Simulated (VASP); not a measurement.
AgCl:

```
CELL_PARAMETERS angstrom
0.00000 2.77317 2.77317
2.77317 0.00000 2.77317
2.77317 2.77317 0.00000
ATOMIC_POSITIONS crystal
Ag 0.00000 0.00000 0.00000
Cl 0.50000 0.50000 0.50000
```

Base run:

* Program: VASP 6.6.1
* Functional: r2SCAN
* Potentials or basis: VASP PAW PBE potentials, release 64 (Ag, Cl)
* Cutoff: 520 eV
* k mesh: 6 × 6 × 6
* Occupations: gaussian, width 0.01 eV
* Spin: no spin polarisation

Its results: band gap on the k mesh 1.42 eV (least direct gap 3.80 eV); electronic dielectric tensor (diagonal) 4.48.

Problem. The run is repeated on the same cell with these changes: functional from r2SCAN to PBE. What comes out?

Solution. Band gap on the k mesh 0.91 eV (least direct gap 3.23 eV); electronic dielectric tensor (diagonal) 5.10.

A k mesh can miss the band edges.

Of two timed runs behind this (inputs of 2 atoms), the shorter took 78 s of wall time and the longer 23 min, on one MPI rank of Intel Xeon Platinum 8559C (Emerald Rapids). The hosts were shared, so the times are rough.

Checking the settings:

There is a warning in the output of one of the VASP runs behind these results (AgCl, r2SCAN, 6×6×6 mesh):

```
One or more components of EFIELD_PEAD are too large for comfort. In
all probability, you are too near to the onset of Zener tunneling.
Possible SOLUTIONS:
) Choose a smaller electric field.
) Use a less dense grid of k-points.
```

The finite field is too strong for this gap and k mesh. Near the onset of Zener tunnelling the polarised state is no longer stable, and the response needn't be linear. A weaker field also needs a tight EDIFF, as the signal shrinks with it.

So the calculation was run again with this line in the INCAR, and nothing else changed:

```
EFIELD_PEAD = 0.002 0.002 0.002
```

The warning no longer appears.

|  | first run | second run |
| --- | --- | --- |
| electronic dielectric constant, mean of the diagonal | 4.48 | 4.49 |
| largest Born charge in size, mean of the diagonal (e) | 1.39 | 1.52 |

With the change the largest Born charge rises by 0.13 e. The weaker field's signal is nearer the noise of the electronic convergence, so the difference is a guide to the uncertainty rather than a correction.

Both runs used VASP 6.6.1, the later one in a build with local bug fixes that don't change this comparison. The second took 5.5 min on one core of an Intel Xeon 6975P-C, on a shared host.

The runs were started with:

```sh
cat potpaw_PBE.64/Ag/POTCAR potpaw_PBE.64/Cl/POTCAR > POTCAR
mpirun -np 1 vasp_std > vasp.out
```
